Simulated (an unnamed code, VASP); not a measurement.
## CuNi (Cu-Ni stack, (111) layers): VASP beside the unnamed code

Aim: how closely do two programs agree when they are given the same cell, functional and k mesh? The cell is taken from a series of runs on this material, whose earlier steps may have relaxed, scaled, displaced or heated it; both programs get it as it stands.

Program: the unnamed code. Level of theory: plane waves, with VASP 6.6.1 beside it; PBEsol. Results are calculated unless marked as measured.

**1. Set-up**

The cell holds 2 atoms: 1 Cu and 1 Ni. Cell: a = 2.489 Å, b = 2.489 Å, c = 13.032 Å, α = 90.0°, β = 90.0°, γ = 120.0°. It derives from CuNi. Vacuum lies along c.

**2. The unnamed code: single point, PBEsol**

The unnamed code runs on its default PAW (the set named soft_2) files.

A single point takes one fixed geometry, so differences don't come from the geometry; what else differs is listed under the comparison.

input.yaml

```yaml
crystal:
  lattice:
    - [2.48902, 0.0, 0.0]
    - [-1.24451, 2.15555, 0.0]
    - [0.0, 0.0, 13.03227]
  atoms:
    - { symbol: Cu, position: [0.0, 0.0, 0.42202922] }
    - { symbol: Ni, position: [0.33333333, 0.66666667, 0.57797078], spin: 0.8 }
  periodic: [true, true, false]
kpoints:
  mp_grid: { grid: [9, 9, 1] }
hamiltonian:
  xc: pbesol
scf:
  occupations: { method: gaussian, width: 0.1 }
  lower_state_search: "off"
output:
  forces: true
  stress: true
  eigenvalues: true
  populations: true
magnetization:
  spin_polarized: true
```

The run is started by

```bash
$ dft run input.yaml --threads 4 --pin off --max-ram 16384MiB --backend cpu --events-out ev --progress --plain --runs-dir out
```

Numbers of over 12 decimals in the logs are rounded to 6 here.

Output:

```text
Warning: crystal.periodic: the lattice vector that does not repeat stood 0.000° off the slab's normal, 13.032 Å along it as the deck builds it. The run solves the slab on a vector along the normal, 27.865 Å long, with every atom where it was (on the deck's vector they left 11.00 Å outside them, and the widest stretch free of ions among them is 2.03 Å). A fractional position that the run reports is one of the run's ce [...]
crystal.periodic: the lattice vector that does not repeat stood 0.000° off the slab's normal, 13.032 Å along it as the deck builds it. The run solves the slab on a vector along the normal, 27.865 Å long, with every atom where it was (on the deck's vector they left 11.00 Å outside them, and the widest stretch free of ions among them is 2.03 Å). A fractional position that the run reports is one of the run's cell, which [...]
Engine: dft, aarch64-unknown-linux-gnu
Pseudopotentials: kind: paw
Pseudopotential: Cu, paw, valence charge 19, recommended cutoff 420 eV (normal), Cu.paw
Pseudopotential: Ni, paw, valence charge 18, recommended cutoff 420 eV (normal), Ni.paw
Functional definition: PBEsol
  exchange = pbesol_x
  correlation = pbesol_c
Crystal: 2 atoms, lattice volume = 149.499 Å³
Basis set: ecut = 420 eV, 2787 PW (Γ), exchange–correlation on 36×36×384 points (8 copies of the dense FFT grid, shifted against one another)
Bands: 23, of which v1, the nominal top of the filled ones, is band 19 counted from 1 (18 counted from 0)
Symmetry: 6 space group operations
Space group: P3m1 (ITA 156), of the structure as read, at distance tolerance 5.3e-5 Å
Magnetic group: BNS 156.49 (UNI 1279), of the structure as read, at distance tolerance 5.3e-5 Å
k-points: 12 of 81 (time reversal used)
Non-local potential: Cu, projectors of the file, l = 0: 3, l = 1: 2, l = 2: 3, l = 3: 1
Non-local potential: Ni, projectors of the file, l = 0: 3, l = 1: 2, l = 2: 3, l = 3: 1
PAW form: soft (Blöchl's): semilocal exchange-correlation on the pseudo side does not see the compensation charge
PAW frozen core: Cu, regenerated for the run's functional, and the local potential with it (the file was generated under x = pbe(κ = 0.804, μ = 0.219515), c = pbe(β = 0.066725))
PAW frozen core: Ni, regenerated for the run's functional, and the local potential with it (the file was generated under x = pbe(κ = 0.804, μ = 0.219515), c = pbe(β = 0.066725))
PAW one-centre angular grid: Cu, 590 points (default); XC on 64 Gauss nodes
PAW one-centre angular grid: Ni, 590 points (default); XC on 64 Gauss nodes
Initial density: superposition of atomic densities (neutral atoms: chi_scale 0, normalization atom)
Starting moments: Σ|m| = 0.8 μB on 1 of 2 sites
Initial wavefunctions: pseudopotential atomic-orbital guess
Functional: x = pbesol(κ = 0.804, μ = 0.123457), c = pbesol(β = 0.046)
SCF iter   1: F=—  HF=-12398.080573 eV  |F-HF|=—  |Δ(HF+E_count)|=         —  Δρ=1.34e-1 (↑1.07e-1 ↓1.34e-1)  dr2=1.23e2  dr2_m=1.00e0  M=0.072 μB ∫|m|=0.091 μB  β_m=0.30  ethr=3.10e-3  ⟨swp⟩=12.6  Hψ=4180  notcnv=0
[...]
spin=Collinear: LDOS preconditioning applied to the charge; magnetization (m = ρ↑ − ρ↓) channel mixes plain (no charge-response kernel on spin).
SCF iter   2: F=—  HF=-12393.365893 eV  |F-HF|=—  |Δ(HF+E_count)|=    4.71e0  Δρ=4.12e-2 (↑2.91e-2 ↓4.12e-2)  dr2=2.43e1  dr2_m=1.83e-1  M=0.280 μB ∫|m|=0.314 μB  β_m=0.30  ethr=3.10e-3  ⟨swp⟩=3.8  Hψ=1652  notcnv=0  defer=8
SCF iter   3: F=—  HF=-12392.578878 eV  |F-HF|=—  |Δ(HF+E_count)|=   7.87e-1  Δρ=2.22e-2 (↑1.98e-2 ↓2.22e-2)  dr2=4.21e0  dr2_m=3.16e-2  M=0.307 μB ∫|m|=0.367 μB  β_m=0.30  ethr=3.10e-3  ⟨swp⟩=3.2  Hψ=1187  notcnv=0  defer=9
SCF iter   4: F=—  HF=-12392.359057 eV  |F-HF|=—  |Δ(HF+E_count)|=   2.20e-1  Δρ=8.95e-3 (↑8.95e-3 ↓7.68e-3)  dr2=3.56e-1  dr2_m=6.03e-3  M=0.318 μB ∫|m|=0.385 μB  β_m=1.00  ethr=3.10e-3  ⟨swp⟩=2.7  Hψ=811  notcnv=0  defer=9
SCF iter   5: F=—  HF=-12392.360490 eV  |F-HF|=—  |Δ(HF+E_count)|=   1.43e-3  Δρ=6.33e-3 (↑4.95e-3 ↓6.33e-3)  dr2=1.26e-1  dr2_m=1.66e-3  M=0.297 μB ∫|m|=0.381 μB  β_m=0.30  ethr=9.61e-4  ⟨swp⟩=3.0  Hψ=1171  notcnv=0  defer=9
SCF iter   6: F=—  HF=-12392.356190 eV  |F-HF|=—  |Δ(HF+E_count)|=   4.30e-3  Δρ=3.54e-3 (↑3.54e-3 ↓3.33e-3)  dr2=6.44e-2  dr2_m=6.03e-4  M=0.306 μB ∫|m|=0.386 μB  β_m=1.00  ethr=3.42e-4  ⟨swp⟩=2.6  Hψ=1071  notcnv=0  defer=10
SCF iter   7: F=—  HF=-12392.381376 eV  |F-HF|=—  |Δ(HF+E_count)|=   2.52e-2  Δρ=6.59e-3 (↑6.59e-3 ↓5.49e-3)  dr2=1.75e-1  dr2_m=5.66e-4  M=0.281 μB ∫|m|=0.370 μB  β_m=0.30  ethr=1.74e-4  ⟨swp⟩=3.8  Hψ=1150  notcnv=0  defer=10
SCF iter   8: F=—  HF=-12392.361513 eV  |F-HF|=—  |Δ(HF+E_count)|=   1.99e-2  Δρ=1.07e-3 (↑1.07e-3 ↓1.01e-3)  dr2=1.15e-3  dr2_m=1.22e-3  M=0.284 μB ∫|m|=0.363 μB  β_m=0.30  ethr=1.74e-4  ⟨swp⟩=3.1  Hψ=1142  notcnv=0  defer=10
Mixer restart at iter 8: flushing history
spin-set hold released at iteration 8 (site moments contracting): the magnetisation degrees of freedom join the quasi-Newton model from the next iteration; the mixer history was flushed
SCF iter   9: F=—  HF=-12392.362401 eV  |F-HF|=—  |Δ(HF+E_count)|=   8.88e-4  Δρ=1.26e-3 (↑1.19e-3 ↓1.26e-3)  dr2=7.20e-4  dr2_m=1.91e-3  M=0.275 μB ∫|m|=0.351 μB  β_m=0.65  ethr=3.10e-6  ⟨swp⟩=2.6  Hψ=935  notcnv=0  defer=10
[...]
SCF iter  20: F=—  HF=-12392.366644 eV  |F-HF|=—  |Δ(HF+E_count)|=   1.27e-5  Δρ=3.00e-4 (↑3.00e-4 ↓2.68e-4)  dr2=4.96e-5  dr2_m=1.04e-4  M=0.120 μB ∫|m|=0.142 μB  β_m=0.61  ethr=5.48e-7  ⟨swp⟩=2.1  Hψ=734  notcnv=0  defer=11
SCF iter  21: F=—  HF=-12392.366688 eV  |F-HF|=—  |Δ(HF+E_count)|=   4.31e-5  Δρ=1.31e-4 (↑1.09e-4 ↓1.31e-4)  dr2=7.15e-6  dr2_m=1.79e-5  M=0.131 μB ∫|m|=0.157 μB  β_m=0.79  ethr=1.34e-7  ⟨swp⟩=2.8  Hψ=975  notcnv=0  defer=11
SCF iter  22: F=—  HF=-12392.366702 eV  |F-HF|=—  |Δ(HF+E_count)|=   1.48e-5  Δρ=1.15e-4 (↑1.15e-4 ↓8.04e-5)  dr2=2.05e-5  dr2_m=7.64e-6  M=0.133 μB ∫|m|=0.159 μB  β_m=0.62  ethr=1.93e-8  ⟨swp⟩=2.8  Hψ=1187  notcnv=0  defer=11
SCF iter  23: F=—  HF=-12392.366702 eV  |F-HF|=—  |Δ(HF+E_count)|=   1.35e-7  Δρ=3.30e-5 (↑2.92e-5 ↓3.30e-5)  dr2=3.50e-6  dr2_m=2.86e-7  M=0.136 μB ∫|m|=0.164 μB  β_m=0.57  ethr=1.93e-8  ⟨swp⟩=2.8  Hψ=1123  notcnv=0  defer=11
SCF iter  24: F=—  HF=-12392.366703 eV  |F-HF|=—  |Δ(HF+E_count)|=   2.95e-7  Δρ=1.09e-5 (↑1.05e-5 ↓1.09e-5)  dr2=5.46e-7  dr2_m=4.60e-8  M=0.137 μB ∫|m|=0.164 μB  β_m=0.60  ethr=9.46e-9  ⟨swp⟩=2.0  Hψ=789  notcnv=0  defer=11
iter 25 did not close the SCF: its close was put off for a magnetic moment that had not settled (scf_convergence_deferred on its scf_iter line)
SCF iter  25: F=-12392.366703 eV  HF=-12392.366703 eV  |F-HF|=1.33e-7  |Δ(HF+E_count)|=   3.60e-7  Δρ=3.18e-6 (↑2.81e-6 ↓3.18e-6)  dr2=2.88e-8  dr2_m=4.95e-9  M=0.136 μB ∫|m|=0.164 μB  β_m=0.80  ethr=2.70e-10  ⟨swp⟩=13.0  Hψ=3730  notcnv=0
iter 26 did not close the SCF: its close was put off for a magnetic moment that had not settled (scf_convergence_deferred on its scf_iter line)
SCF iter  26: F=-12392.366703 eV  HF=-12392.366703 eV  |F-HF|=7.98e-9  |Δ(HF+E_count)|=   1.34e-7  Δρ=2.37e-6 (↑1.26e-6 ↓2.37e-6)  dr2=1.38e-8  dr2_m=8.73e-10  M=0.136 μB ∫|m|=0.164 μB  β_m=0.87  ethr=7.78e-11  ⟨swp⟩=5.2  Hψ=2343  notcnv=0
SCF iter  27: F=-12392.366703 eV  HF=-12392.366703 eV  |F-HF|=1.72e-9  |Δ(HF+E_count)|=   1.81e-8  Δρ=3.92e-7 (↑3.92e-7 ↓3.84e-7)  dr2=4.30e-10  dr2_m=4.07e-11  M=0.136 μB ∫|m|=0.164 μB  ethr=3.73e-11  ⟨swp⟩=4.8  Hψ=2094  notcnv=0
SCF 1 converged in 27 iterations: F = -12392.366703 eV  dr2 = 4.30e-10
  greatest PAW one-centre occupation: 1.001 electrons in one spin orbital (limit 2), on the Ni atom at site 1 (counted from 0), in its partial waves of l = 1
SCF converged after 27 iterations
Magnetization: 0.1363 μB (18.5682 up, 18.4318 down)
Absolute magnetization: 0.1646 μB (∫|ρ↑−ρ↓|, with the PAW one-centre terms)
Spin contamination: 0.0011 ħ² per cell (⟨S²⟩ above its minimum at these occupations)
Per-site moments (μB) at R_I (Å): [(0.0052891, 1.026719), (0.136279, 1.026719)]
Free energy (F): -12392.366703 eV
Harris-Foulkes:  -12392.366703 eV  (|F-HF|=1.72e-9)
Internal energy: -12392.354510 eV  (E = F + TS)
E sigma→0 (E₀):  -12392.360607 eV
Entropy (-TS):   -0.012193 eV (-6.096 meV/atom)
Fermi energy:    -5.187678 eV
--- Per-component energies (eV) ---
  E_band       = -1456.595489
  E_kinetic    = 581.973505
  E_local      = -140003.683630  (includes V_loc(G=0)·N_el)
  E_nonlocal   = 1033.630884
  E_hartree    = 69067.208191
  E_xc         = -170.918095
  E_vxc        = -221.247354  (∫ρ·V_xc dr)
  E_paw        = -3226.006188  (= ΣΔE_a)
  E_vpaw       = -981.687569  (= ΣTr[D̂ρ^β])
  E_aug_tail   = 0.000774  (compensation charges beyond the density's cutoff)
  E_ewald      = 60325.036558
  E_core_change = 0.403491  (= ΣΔE_core)
  E_smearing   = -0.012193  (= −TS)
  E_closure    = -0.000000  (closes the sum)
  Σ components = -12392.366703   (vs F -12392.366703, Δ=0.00e0)
--- Forces (eV/Å), atoms counted from 1 ---
  atom   1  Cu     0.00000000    -0.00000000     0.27853410
  atom   2  Ni    -0.00000000     0.00000000    -0.27853057
  max |Σ_I F_I| component: 3.53e-6 eV/Å
--- 2D stress c σ (N/m, compression-positive) ---
       -6.394649      -0.000000      -0.000000
       -0.000000      -6.394649       0.000000
        0.000000       0.000000       0.000000
  P = ½ c Tr σ = -6.3946 N/m
--- Band table (eV; the first three rows and the last of 24) ---
  k-point 0 ↑: bands = [... 15 lower, -6.4520, -6.4418, -6.4418, -5.3451, -5.3451, -4.7439, -0.4298, 0.0224]
  k-point 1 ↑: bands = [... 15 lower, -6.6590, -6.3357, -6.1344, -5.7125, -5.3691, -3.7619, -0.0515, 0.4263]
  k-point 2 ↑: bands = [... 15 lower, -6.7833, -6.2937, -5.9441, -5.4306, -5.1700, -2.0857, 1.0764, 1.6330]
  k-point 11 ↓: bands = [... 15 lower, -6.0650, -6.0533, -5.3952, 0.1340, 0.2069, 0.6294, 3.2115, 3.5557]
--- Löwdin populations: 2 sites ---
  site symbol       q [e]    m [muB]
     0     Cu     18.7928     0.0086
     1     Ni     17.8580     0.1372
  spilling = 0.009436 (of n_electrons = 37.000000)
```

Elapsed: 7.6 s, on 4 threads of Arm Neoverse V1, shared host; peak memory 0.46 GiB.

The column dr2 measures how far the density is from self-consistency, as an energy; F and HF (Harris–Foulkes) agree once it is small.

[end of part 1 of 2]

[Lines on the potential files, build, host, timing and source positions are cut from VASP's logs without a mark.]

[Logs are printed without paths, hosts, clocks, repeated set-up lines and the standing remarks that a program may print on its own settings, such as how far it seeks lower states.]

[Hosts, paths, dates, database ids (printed as entryN), source tags and the programs' standing remarks are cut or masked in the printed files.]
